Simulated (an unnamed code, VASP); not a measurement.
# HfTe2: VASP beside the unnamed code

One calculation is typed for both programs; each brings its own data sets. How far apart do they land? The cell is taken from a series of runs on this material, whose earlier steps may have relaxed, scaled, displaced or heated it; both programs get it as it stands.

Main program and level: unnamed code; plane waves, with VASP 6.6.1 beside it; PBEsol.

**1. Starting point**

The cell holds 3 atoms: 1 Hf and 2 Te. Its edges and angles: a = 3.764 Å, b = 3.764 Å, c = 30.424 Å, α = 90.0°, β = 90.0°, γ = 120.0°. Vacuum lies along c.

As a file:

```xyz
3
Lattice="3.7639 0.0000 0.0000 -1.8819 3.2596 0.0000 0.0000 0.0000 30.4240" Properties=species:S:1:pos:R:3
Hf    0.0000    0.0000   10.0000
Te    0.0000    2.1731   11.8333
Te    1.8819    1.0865    8.1667
```

**2. VASP: zone-centre phonons, PBEsol**

Second derivatives magnify differences that forces hide, and they need a tight electronic threshold.

Lines of VASP's logs that name or quote its potential files are left out.

File INCAR:

```
SYSTEM = HfTe2
PREC = Accurate
ENCUT = 500
EDIFF = 1E-08
NELM = 120
ISMEAR = 1
SIGMA = 0.2
LREAL = .FALSE.
ALGO = Normal
GGA = PS
NBANDS = 17
LASPH = .TRUE.
LORBIT = 11
LWAVE = .FALSE.
LCHARG = .FALSE.
ISIF = 2
LDIPOL = .TRUE.
IDIPOL = 3
DIPOL = 0.5 0.5 0.329
LVHAR = .TRUE.
IBRION = 8
GGA_COMPAT = .FALSE.
NELMDL = -8
KPAR = 2
```

File POSCAR:

```
HfTe2
1.0
    3.7638758423      0.0000000000      0.0000000000
   -1.8819379211      3.2596120961      0.0000000000
    0.0000000000      0.0000000000     30.4240000000
Hf Te
1 2
Direct
    0.0000000000      0.0000000000      0.3286878780
    0.3333333333      0.6666666667      0.3889452624
    0.6666666667      0.3333333333      0.2684304936
```

File KPOINTS:

```
Automatic mesh
0
Gamma
12 12 1
0 0 0
```

PAW data sets: Hf_pv and Te (PBE family, release 64).

Run with:

```sh
> mpirun -np 2 vasp_std
```

Numbers of over 12 decimals in the logs are rounded to 6 here.

Log:

```text
[banner, memory and clock lines left out]
running    2 mpi-ranks, on    1 nodes
 distrk:  each k-point on    1 cores,    2 groups
 distr:  one band on    1 cores,    1 groups

 POSCAR found type information on POSCAR HfTe
 POSCAR found :  2 types and       3 ions
|                                                                             |
|               ----> ADVICE to this user running VASP <----                  |
|                                                                             |
|     You enforced a specific xc type in the INCAR file but a different       |
|     [... a line on the potential file left out ...]
|     I HOPE YOU KNOW WHAT YOU ARE DOING!                                     |
|                                                                             |

 LDA part: xc-table for (Slater+PW92), standard interpolation
 POSCAR, INCAR and KPOINTS ok, starting setup
 FFT: planning ... GRIDC
 FFT: planning ... GRID_SOFT
 FFT: planning ... GRID
 WAVECAR not read
 entering main loop
       N       E                     dE             d eps       ncg     rms          rms(c)
DAV:   1     0.937078679795E+02    0.93708E+02   -0.85712E+03   814   0.868E+02
DAV:   2    -0.111926131684E+02   -0.10490E+03   -0.10291E+03   870   0.152E+02
DAV:   3    -0.203787109135E+02   -0.91861E+01   -0.91507E+01   933   0.446E+01
DAV:   4    -0.206098591180E+02   -0.23115E+00   -0.23084E+00  1067   0.783E+00
DAV:   5    -0.206128893545E+02   -0.30302E-02   -0.30297E-02  1035   0.892E-01
DAV:   6    -0.206129579496E+02   -0.68595E-04   -0.68591E-04  1052   0.937E-02
DAV:   7    -0.206129597086E+02   -0.17590E-05   -0.17588E-05  1027   0.155E-02
DAV:   8    -0.206129597572E+02   -0.48616E-07   -0.48579E-07  1036   0.200E-03    0.473E+01
DAV:   9    -0.199694596989E+02    0.64350E+00   -0.19381E+00   741   0.613E+00    0.319E+01
DAV:  10    -0.198742422661E+02    0.95217E-01   -0.13785E+00   839   0.605E+00    0.734E+00
DAV:  11    -0.198223358766E+02    0.51906E-01   -0.29631E-01   817   0.254E+00    0.114E+00
DAV:  12    -0.198206955409E+02    0.16403E-02   -0.20011E-02   861   0.723E-01    0.987E-01
DAV:  13    -0.198197175261E+02    0.97801E-03   -0.49152E-03   933   0.348E-01    0.235E-01
DAV:  14    -0.198198600139E+02   -0.14249E-03   -0.52245E-04   822   0.115E-01    0.179E-01
[...]
DAV:  23    -0.198206551556E+02   -0.14156E-04   -0.51155E-07   781   0.162E-03    0.125E-03
DAV:  24    -0.198206594713E+02   -0.43158E-05   -0.10629E-07   818   0.827E-04    0.914E-04
DAV:  25    -0.198206622994E+02   -0.28281E-05   -0.59369E-08   771   0.557E-04    0.217E-04
DAV:  26    -0.198206631779E+02   -0.87850E-06   -0.69734E-09   731   0.248E-04    0.416E-04
DAV:  27    -0.198206634166E+02   -0.23868E-06   -0.10570E-09   711   0.115E-04    0.215E-04
DAV:  28    -0.198206634964E+02   -0.79752E-07    0.21514E-10   641   0.595E-05    0.418E-05
DAV:  29    -0.198206635182E+02   -0.21864E-07    0.54643E-10   580   0.326E-05    0.553E-05
DAV:  30    -0.198206635269E+02   -0.87027E-08    0.59894E-10   587   0.180E-05
   1 F= -.19820664E+02 E0= -.19819884E+02  d E =-.233891E-02
 Linear response reoptimize wavefunctions to high precision
DAV:   1    -0.198206635302E+02   -0.32876E-08    0.61948E-10   600   0.110E-05
DAV:   2    -0.198206635302E+02    0.26375E-10    0.62093E-10   561   0.374E-06
 Linear response DOF=           4
 Linear response progress:
  Degree of freedom:   1/  4
       N       E                     dE             d eps       ncg     rms          rms(c)
RMM:   1    -0.213131712514E+00   -0.21313E+00    0.48724E+00  1604   0.132E+01
RMM:   2    -0.221739319458E+00   -0.86076E-02   -0.40171E-02  2242   0.126E+00    0.436E-01
RMM:   3    -0.221379964813E+00    0.35935E-03   -0.22307E-03  3141   0.224E-01    0.128E-01
RMM:   4    -0.221092791156E+00    0.28717E-03   -0.19127E-04  3192   0.663E-02    0.113E-01
RMM:   5    -0.220775260808E+00    0.31753E-03   -0.41454E-05  2982   0.397E-02    0.131E-02
RMM:   6    -0.220729237066E+00    0.46024E-04   -0.44581E-06  3389   0.127E-02    0.284E-03
RMM:   7    -0.220735234521E+00   -0.59975E-05   -0.12717E-06  3067   0.448E-03    0.294E-03
RMM:   8    -0.220734889676E+00    0.34484E-06    0.69373E-08  3333   0.145E-03    0.219E-03
RMM:   9    -0.220734561375E+00    0.32830E-06    0.41712E-08  3413   0.599E-04    0.987E-05
RMM:  10    -0.220734297137E+00    0.26424E-06    0.13734E-10  3456   0.263E-04    0.375E-04
RMM:  11    -0.220734294583E+00    0.25541E-08   -0.15096E-08  3513   0.124E-04    0.151E-04
 first order change of Fermi-energy  -0.50210E-03
 force on displaced ion       1 direction 1 :  -4.476   0.000   0.000
 Linear response progress:
  Degree of freedom:   2/  4
       N       E                     dE             d eps       ncg     rms          rms(c)
RMM:   1    -0.272651047584E+00   -0.27265E+00    0.50498E+00   753   0.131E+01
RMM:   2    -0.276544399382E+00   -0.38934E-02   -0.67960E-02  1112   0.146E+00    0.664E-01
RMM:   3    -0.261515459161E+00    0.15029E-01   -0.39382E-02  1153   0.665E-01    0.392E-01
RMM:   4    -0.258747224004E+00    0.27682E-02   -0.22306E-03  1209   0.201E-01    0.236E-01
RMM:   5    -0.258682279078E+00    0.64945E-04   -0.35901E-04  1409   0.765E-02    0.185E-01
RMM:   6    -0.258461499468E+00    0.22078E-03   -0.22011E-04  1261   0.596E-02    0.262E-02
RMM:   7    -0.258498964374E+00   -0.37465E-04   -0.55962E-05  1439   0.252E-02    0.167E-02
RMM:   8    -0.258561960729E+00   -0.62996E-04   -0.10890E-05  1428   0.962E-03    0.985E-03
RMM:   9    -0.258608318575E+00   -0.46358E-04    0.28623E-06  1304   0.613E-03    0.824E-03
RMM:  10    -0.258641450746E+00   -0.33132E-04    0.62284E-06  1211   0.549E-03    0.764E-03
RMM:  11    -0.258660590011E+00   -0.19139E-04    0.40829E-06  1336   0.265E-03    0.477E-03
RMM:  12    -0.258667299868E+00   -0.67099E-05    0.39095E-06  1372   0.168E-03    0.327E-03
RMM:  13    -0.258668770134E+00   -0.14703E-05    0.12672E-06  1296   0.179E-03    0.164E-03
RMM:  14    -0.258667801882E+00    0.96825E-06    0.17268E-06  1340   0.947E-04    0.475E-04
RMM:  15    -0.258665484670E+00    0.23172E-05    0.15588E-06  1342   0.688E-04    0.510E-04
RMM:  16    -0.258664021476E+00    0.14632E-05    0.19714E-10  1355   0.412E-04    0.127E-04
RMM:  17    -0.258661967685E+00    0.20538E-05    0.25534E-07  1391   0.265E-04    0.140E-04
RMM:  18    -0.258661317842E+00    0.64984E-06    0.51811E-07  1437   0.118E-04    0.655E-05
RMM:  19    -0.258661002122E+00    0.31572E-06    0.44706E-07  1390   0.648E-05    0.947E-05
RMM:  20    -0.258660819995E+00    0.18213E-06    0.94888E-08  1330   0.595E-05    0.174E-05
RMM:  21    -0.258660829700E+00   -0.97046E-08    0.95997E-08  1411   0.360E-05    0.219E-05
 first order change of Fermi-energy   0.65019E-01
 force on displaced ion       1 direction 3 :  -0.000  -0.000 -16.553
 Linear response progress:
  Degree of freedom:   3/  4
       N       E                     dE             d eps       ncg     rms          rms(c)
RMM:   1    -0.413574253937E-01   -0.41357E-01    0.40711E-02  6114   0.101E+00
RMM:   2    -0.419867433894E-01   -0.62932E-03   -0.20811E-03  4768   0.240E-01    0.268E-01
RMM:   3    -0.420801908444E-01   -0.93447E-04   -0.25138E-04  4491   0.850E-02    0.167E-01
RMM:   4    -0.422546284886E-01   -0.17444E-03   -0.79246E-05  4410   0.489E-02    0.106E-02
RMM:   5    -0.422402866434E-01    0.14342E-04   -0.53490E-06  4648   0.129E-02    0.657E-03
RMM:   6    -0.422269563998E-01    0.13330E-04   -0.84966E-07  4697   0.517E-03    0.276E-03
RMM:   7    -0.422266996351E-01    0.25676E-06   -0.60078E-08  4859   0.146E-03    0.186E-03
RMM:   8    -0.422253244086E-01    0.13752E-05   -0.28940E-09  4722   0.540E-04    0.559E-04
RMM:   9    -0.422256434480E-01   -0.31904E-06   -0.24060E-08  4939   0.191E-04    0.329E-04
RMM:  10    -0.422256544249E-01   -0.10977E-07   -0.49431E-09  4873   0.743E-05    0.838E-05
RMM:  11    -0.422256385801E-01    0.15845E-07   -0.29403E-11  4945   0.259E-05    0.303E-05
RMM:  12    -0.422256145852E-01    0.23995E-07   -0.14875E-09  4680   0.114E-05    0.881E-06
RMM:  13    -0.422256066889E-01    0.78963E-08   -0.44552E-09  4874   0.702E-06    0.157E-06
 first order change of Fermi-energy   0.19158E-03
 force on displaced ion       2 direction 1 :  -3.427  -0.000   0.001
 Linear response progress:
  Degree of freedom:   4/  4
       N       E                     dE             d eps       ncg     rms          rms(c)
RMM:   1    -0.104880932871E+00   -0.10488E+00    0.31068E-02  1621   0.165E+00
RMM:   2    -0.785192125110E-01    0.26362E-01   -0.12716E-02  1298   0.542E-01    0.557E-01
RMM:   3    -0.749521284227E-01    0.35671E-02   -0.11841E-02  1217   0.363E-01    0.283E-01
RMM:   4    -0.741310313616E-01    0.82110E-03   -0.98872E-04   994   0.130E-01    0.184E-01
RMM:   5    -0.742819728653E-01   -0.15094E-03   -0.11179E-04  1145   0.484E-02    0.305E-02
RMM:   6    -0.743455194297E-01   -0.63547E-04   -0.78231E-06  1227   0.141E-02    0.154E-02
RMM:   7    -0.744205314869E-01   -0.75012E-04   -0.31356E-06  1155   0.721E-03    0.353E-03
RMM:   8    -0.744378808249E-01   -0.17349E-04   -0.61033E-07  1159   0.283E-03    0.190E-03
RMM:   9    -0.744639928353E-01   -0.26112E-04   -0.59418E-07  1165   0.238E-03    0.119E-03
RMM:  10    -0.744930322186E-01   -0.29039E-04   -0.55155E-07  1161   0.205E-03    0.612E-04
RMM:  11    -0.745057834745E-01   -0.12751E-04   -0.43972E-07  1194   0.149E-03    0.310E-04
RMM:  12    -0.745153685133E-01   -0.95850E-05   -0.16648E-07  1155   0.911E-04    0.228E-04
RMM:  13    -0.745158544154E-01   -0.48590E-06   -0.30274E-07  1252   0.107E-03    0.136E-04
RMM:  14    -0.745157296875E-01    0.12473E-06   -0.27271E-08  1250   0.302E-04    0.930E-05
[...]
RMM:  18    -0.745127674940E-01    0.25865E-06   -0.13046E-07  1221   0.384E-05    0.115E-05
RMM:  19    -0.745126596179E-01    0.10788E-06   -0.95807E-09  1211   0.231E-05    0.550E-06
RMM:  20    -0.745126886211E-01   -0.29003E-07   -0.39562E-09  1151   0.144E-05    0.260E-06
RMM:  21    -0.745127068399E-01   -0.18219E-07   -0.45763E-09  1106   0.114E-05    0.220E-06
RMM:  22    -0.745127895454E-01   -0.82705E-07   -0.41184E-10  1085   0.903E-06    0.871E-07
RMM:  23    -0.745128562124E-01   -0.66667E-07   -0.45806E-10  1006   0.775E-06    0.880E-07
RMM:  24    -0.745128881472E-01   -0.31935E-07    0.31030E-09   949   0.749E-06    0.208E-07
RMM:  25    -0.745128932907E-01   -0.51435E-08    0.24170E-09   819   0.699E-06    0.223E-07
 first order change of Fermi-energy   0.50796E+00
 force on displaced ion       2 direction 3 :  -0.000   0.000  -7.712
 Linear response finished
```

OUTCAR, selected parts (step 2):

```text
ion  position               nearest neighbor table
   1  0.000  0.000  0.329-   3 2.84   2 2.84   3 2.84   2 2.84   3 2.84   2 2.84
   2  0.333  0.667  0.389-   1 2.84   1 2.84   1 2.84
   3  0.667  0.333  0.268-   1 2.84   1 2.84   1 2.84

  LATTYP: Found a hexagonal cell.
 ALAT       =     3.7638758423
 C/A-ratio  =     8.0831571696

 Subroutine GETGRP returns: Found 12 space group operations
 (whereof  6 operations were pure point group operations)

The static configuration has the point symmetry C_3v.
 The point group associated with its full space group is D_3d.

 Found     19 irreducible k-points:

   k-points           NKPTS =     19   k-points in BZ     NKDIM =     19   number of bands    NBANDS=     17

   dimension x,y,z NGX =    28 NGY =   28 NGZ =  224
   dimension x,y,z NGXF=    56 NGYF=   56 NGZF=  448

   ENCUT  =  500.0 eV  36.75 Ry    6.06 a.u.   6.86  6.86 55.47*2*pi/ulx,y,z

   NELECT =      22.0000    total number of electrons

 k-points in reciprocal lattice and weights: Automatic mesh
   0.00000000  0.00000000  0.00000000       0.007
   0.08333333  0.00000000  0.00000000       0.042
   0.16666667  0.00000000  0.00000000       0.042
   0.25000000  0.00000000  0.00000000       0.042
   0.33333333  0.00000000  0.00000000       0.042
   0.41666667  0.00000000  0.00000000       0.042
   0.50000000  0.00000000  0.00000000       0.021
   0.08333333  0.08333333  0.00000000       0.042
   0.16666667  0.08333333  0.00000000       0.083
[...]
0.33333333  0.25000000  0.00000000       0.083
   0.33333333  0.33333333  0.00000000       0.014

 dipolmoment           0.000000      0.000000      0.000000 electrons x Angstroem

 average (electrostatic) potential at core
       1 -44.8708       2 -96.0370       3 -96.0370

  Total        1.4869946      1.4869946     -0.0324239      0.0000000      0.0000000      0.0000000
  in kB        6.3826710      6.3826710     -0.1391740      0.0000000      0.0000000      0.0000000
  external PRESSURE =       4.2087227 kB  Pullay stress =       0.0000000 kB

  energy-cutoff  :      500.00
  volume of cell :      373.27
      direct lattice vectors                 reciprocal lattice vectors
     3.763875842  0.000000000  0.000000000     0.265683578  0.153392485  0.000000000
    -1.881937921  3.259612096  0.000000000     0.000000000  0.306784970  0.000000000
     0.000000000  0.000000000 30.424000000     0.000000000  0.000000000  0.032868788

 POSITION                                       TOTAL-FORCE (eV/Angst)
 -----------------------------------------------------------------------------------
      0.00000      0.00000     10.00000        -0.000000      0.000000      0.000000
     -0.00000      2.17307     11.83327        -0.000000     -0.000000     -0.006810
      1.88194      1.08654      8.16673         0.000000      0.000000      0.006810
 -----------------------------------------------------------------------------------
    total drift:                               -0.000000     -0.000000      0.000004

 Eigenvectors and eigenvalues of the dynamical matrix
 ----------------------------------------------------

   1 f  =    5.767737 THz    36.239761 2PiTHz  192.391001 cm-1    23.853433 meV
             X         Y         Z           dx          dy          dz
      0.000000  0.000000 10.000000    -0.000000    0.000000   -0.827350
     -0.000000  2.173075 11.833271    -0.000000    0.000000    0.397172
      1.881938  1.086537  8.166729     0.000000    0.000000    0.397172

   2 f  =    4.390583 THz    27.586848 2PiTHz  146.454093 cm-1    18.157985 meV
             X         Y         Z           dx          dy          dz
      0.000000  0.000000 10.000000    -0.000000    0.000000   -0.000000
     -0.000000  2.173075 11.833271    -0.000000    0.000000    0.707107
      1.881938  1.086537  8.166729     0.000000   -0.000000   -0.707107

   3 f  =    3.225268 THz    20.264954 2PiTHz  107.583344 cm-1    13.338629 meV
             X         Y         Z           dx          dy          dz
      0.000000  0.000000 10.000000     0.644087    0.417580   -0.000000
     -0.000000  2.173075 11.833271    -0.380272   -0.246541    0.000000
      1.881938  1.086537  8.166729    -0.380272   -0.246541   -0.000000

   4 f  =    3.225268 THz    20.264954 2PiTHz  107.583344 cm-1    13.338629 meV
             X         Y         Z           dx          dy          dz
      0.000000  0.000000 10.000000    -0.417580    0.644087    0.000000
     -0.000000  2.173075 11.833271     0.246541   -0.380272   -0.000000
      1.881938  1.086537  8.166729     0.246541   -0.380272    0.000000

   5 f  =    2.975498 THz    18.695608 2PiTHz   99.251945 cm-1    12.305667 meV
             X         Y         Z           dx          dy          dz
      0.000000  0.000000 10.000000     0.000000    0.000000   -0.000000
     -0.000000  2.173075 11.833271     0.593317    0.384675    0.000000
      1.881938  1.086537  8.166729    -0.593317   -0.384675   -0.000000

   6 f  =    2.975498 THz    18.695608 2PiTHz   99.251945 cm-1    12.305667 meV
             X         Y         Z           dx          dy          dz
      0.000000  0.000000 10.000000     0.000000   -0.000000    0.000000
     -0.000000  2.173075 11.833271    -0.384675    0.593317   -0.000000
      1.881938  1.086537  8.166729     0.384675   -0.593317    0.000000

   7 f/i=    0.002566 THz     0.016122 2PiTHz    0.085589 cm-1     0.010612 meV
             X         Y         Z           dx          dy          dz
      0.000000  0.000000 10.000000    -0.306089   -0.563106   -0.000000
     -0.000000  2.173075 11.833271    -0.259220   -0.476881   -0.000000
      1.881938  1.086537  8.166729    -0.259220   -0.476881   -0.000000

   8 f/i=    0.002566 THz     0.016122 2PiTHz    0.085589 cm-1     0.010612 meV
             X         Y         Z           dx          dy          dz
      0.000000  0.000000 10.000000    -0.563106    0.306089   -0.000000
     -0.000000  2.173075 11.833271    -0.476881    0.259220   -0.000000
      1.881938  1.086537  8.166729    -0.476881    0.259220   -0.000000

   9 f/i=    0.579106 THz     3.638629 2PiTHz   19.316888 cm-1     2.394988 meV
             X         Y         Z           dx          dy          dz
      0.000000  0.000000 10.000000    -0.000000    0.000000    0.561686
     -0.000000  2.173075 11.833271    -0.000000    0.000000    0.585025
      1.881938  1.086537  8.166729    -0.000000    0.000000    0.585025

 ELASTIC MODULI CONTR FROM IONIC RELAXATION (kBar)
 Direction    XX          YY          ZZ          XY          YZ          ZX
 --------------------------------------------------------------------------------
 XX         -90.1731    -52.4069   -143.4324     -0.0000     50.0266      0.0000
 YY         -52.4069    -90.1731   -143.4324     -0.0000    -50.0266     -0.0000
 ZZ        -143.4324   -143.4324   -288.5799     -0.0000     -0.0000      0.0000
 XY          -0.0000     -0.0000     -0.0000    -18.8831     -0.0000     45.4426
 YZ          50.0266    -50.0266     -0.0000     -0.0000   -132.5343     -0.0000
 ZX           0.0000     -0.0000      0.0000     45.4426     -0.0000   -109.3587
 --------------------------------------------------------------------------------

 vacuum level on the upper side and lower side of the slab         2.410         2.410
```

Energies printed during the response cycles are not total energies of the cell. Harder data sets than Hf_pv exist (the GW ones), and pressures, volumes and forces can shift noticeably with them. The PAW data sets were made with PBE, which is usual practice but a small mismatch for other functionals.

**A fault in the set-up: the dipole correction in a response run**

The input of VASP's phonon run in step 2 combines linear response (IBRION = 8) with the dipole correction (LDIPOL). VASP doesn't warn of that, but in this version the combination can spoil the modes that move atoms along the normal. The modes show it: a free slab can be moved in any direction at no cost, so three of them must be zero, yet only two lie within 10 cm⁻¹ of zero.

The rerun leaves the dipole correction out. Changes to INCAR:

```diff
-LDIPOL = .TRUE.
-IDIPOL = 3
-DIPOL = 0.5 0.5 0.329
-LVHAR = .TRUE.
-KPAR = 2
+KPAR = 8
```

KPAR shares the k points among the ranks. The runs of the test:

| run | LDIPOL |
| --- | --- |
| first run | on |
| rerun | off |
| finite displacements | on |

The modes in cm⁻¹, with imaginary ones negative and each column sorted, so that a row need not be the same vibration throughout:

| no. | first run | rerun | finite displacements |
| --- | --- | --- | --- |
| 1 | -19.3 | -0.1 | 0.0 |
| 2 | -0.1 | -0.1 | 0.0 |
| 3 | -0.1 | 0.0 | 0.0 |
| 4 | 99.3 | 99.2 | 99.2 |
| 5 | 99.3 | 99.2 | 99.2 |
| 6 | 107.6 | 107.6 | 107.5 |
| 7 | 107.6 | 107.6 | 107.5 |
| 8 | 146.5 | 146.4 | 146.5 |
| 9 | 192.4 | 189.6 | 189.6 |

Finite displacements (IBRION = 6) are an independent check, and do work with the dipole correction. Row by row, the rerun and that check differ by at most 0.2 cm⁻¹. Differences are taken before rounding. The first run was on 2 MPI ranks of Intel Xeon 6975P-C (Granite Rapids), shared host. The new runs used another build of VASP 6.6.1, on 8 MPI ranks of AMD EPYC (Zen 4) in a virtual machine, shared host.

Row by row, the first run and the rerun differ most at no. 1 (-19.3 against -0.1 cm⁻¹). The new values replace the first ones. The other numbers above are still those of the first settings.

(Part 1 of 2 ends here.)

[Lines on the potential files, build, host, timing and source positions are cut from VASP's logs without a mark.]

[Logs are printed without paths, hosts, clocks, repeated set-up lines and the standing remarks that a program may print on its own settings, such as how far it seeks lower states.]

[Hosts, paths, dates, database ids (printed as entryN), source tags and the programs' standing remarks are cut or masked in the printed files.]

[VASP runs that did not converge can be left out without a line of their own.]
